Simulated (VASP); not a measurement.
A run of VASP 6.6.1 is set up as follows.

File INCAR:

```
SYSTEM = SbW2
ALGO     = Normal         ! electronic algorithm
EDIFF    = 1E-7           ! SCF threshold, eV
EDIFFG   = -0.02          ! ionic threshold
ENCUT    = 600            ! plane-wave cutoff, eV
GGA      = PE             ! functional
IBRION   = 2              ! ionic algorithm
ISIF     = 3              ! what is computed and relaxed
ISMEAR   = -1             ! smearing method
LASPH    = .TRUE.         ! aspherical terms in the spheres
LCHARG   = .FALSE.        ! write CHGCAR
LREAL    = .FALSE.        ! projectors in reciprocal space
LWAVE    = .FALSE.        ! write WAVECAR
NELM     = 60             ! most SCF steps
NSW      = 60             ! ionic steps
PREC     = Accurate       ! precision mode
PSTRESS  = 20           
SIGMA    = 0.05           ! smearing width, eV
```

KPOINTS

```
k-points
0
G
  7 7 7
  0 0 0
```

The input POSCAR:

```
SbW2
1.0
    0.0000000000      3.1330100000      3.1330100000
    3.1330100000      0.0000000000      3.1330100000
    3.1330100000      3.1330100000      0.0000000000
Sb W
1 2
Direct
    0.5000000000      0.5000000000      0.5000000000
    0.2500000000      0.2500000000      0.2500000000
    0.7500000000      0.7500000000      0.7500000000
```

Potentials or basis: VASP PAW PBE potentials, release 64 (Sb, W_sv).

Launch:

```bash
$ cat potpaw_PBE.64/Sb/POTCAR potpaw_PBE.64/W_sv/POTCAR > POTCAR
$ mpirun -np 1 vasp_std > vasp.out
```

(1) Estimate the space group after relaxing (to 0.05 Å).

(2) Estimate the relaxed volume.

(3) Predict the relaxed cell.

Results:

(1) Fm-3m (No. 225).

(2) 20.30 Å³/atom.

(3) a = 4.416 Å, b = 4.416 Å, c = 4.416 Å, α = 60.00°, β = 60.00°, γ = 60.00°.

Caveat: the cell is relaxed towards a set pressure, so the enthalpy falls and the energy may rise.

The PBE cell relaxation behind this (3 atoms in its input) took 38 s of wall time on one MPI rank of Intel Xeon 6975P-C (Granite Rapids). The host was shared, so the time is rough.

A closer look at the VASP input:

The output of the VASP run above holds a warning:

```
Your highest band is occupied at some k-points! Unless you are
performing a calculation for an insulator or semiconductor, without
unoccupied bands, you have included TOO FEW BANDS!! Please increase
the parameter NBANDS in file INCAR to ensure that the highest band
is unoccupied at all k-points. It is always recommended to include
a few unoccupied bands to accelerate the convergence of
molecular-dynamics runs (even for insulators or semiconductors),
since the presence of unoccupied bands improves wavefunction
prediction and helps to suppress 'band-crossings'.
```

With 20 bands the highest one wasn't always empty. A run without an empty band can't tell whether further states should be occupied, and if they should, its results are off.

The run was repeated with this line in the INCAR, all else as before:

```
NBANDS = 28
```

The warning no longer appears.

|  | first run | second run |
| --- | --- | --- |
| relaxed volume per atom (Å³) | 20.30 | 20.30 |
| relaxed length of the first cell vector (Å) | 4.416 | 4.416 |

Here the values hardly move, which could only be known by checking.

Both runs used VASP 6.6.1, the later one in a build with local bug fixes. The second took 85 s on one core of an Intel Xeon Platinum 8375C, on a shared host.
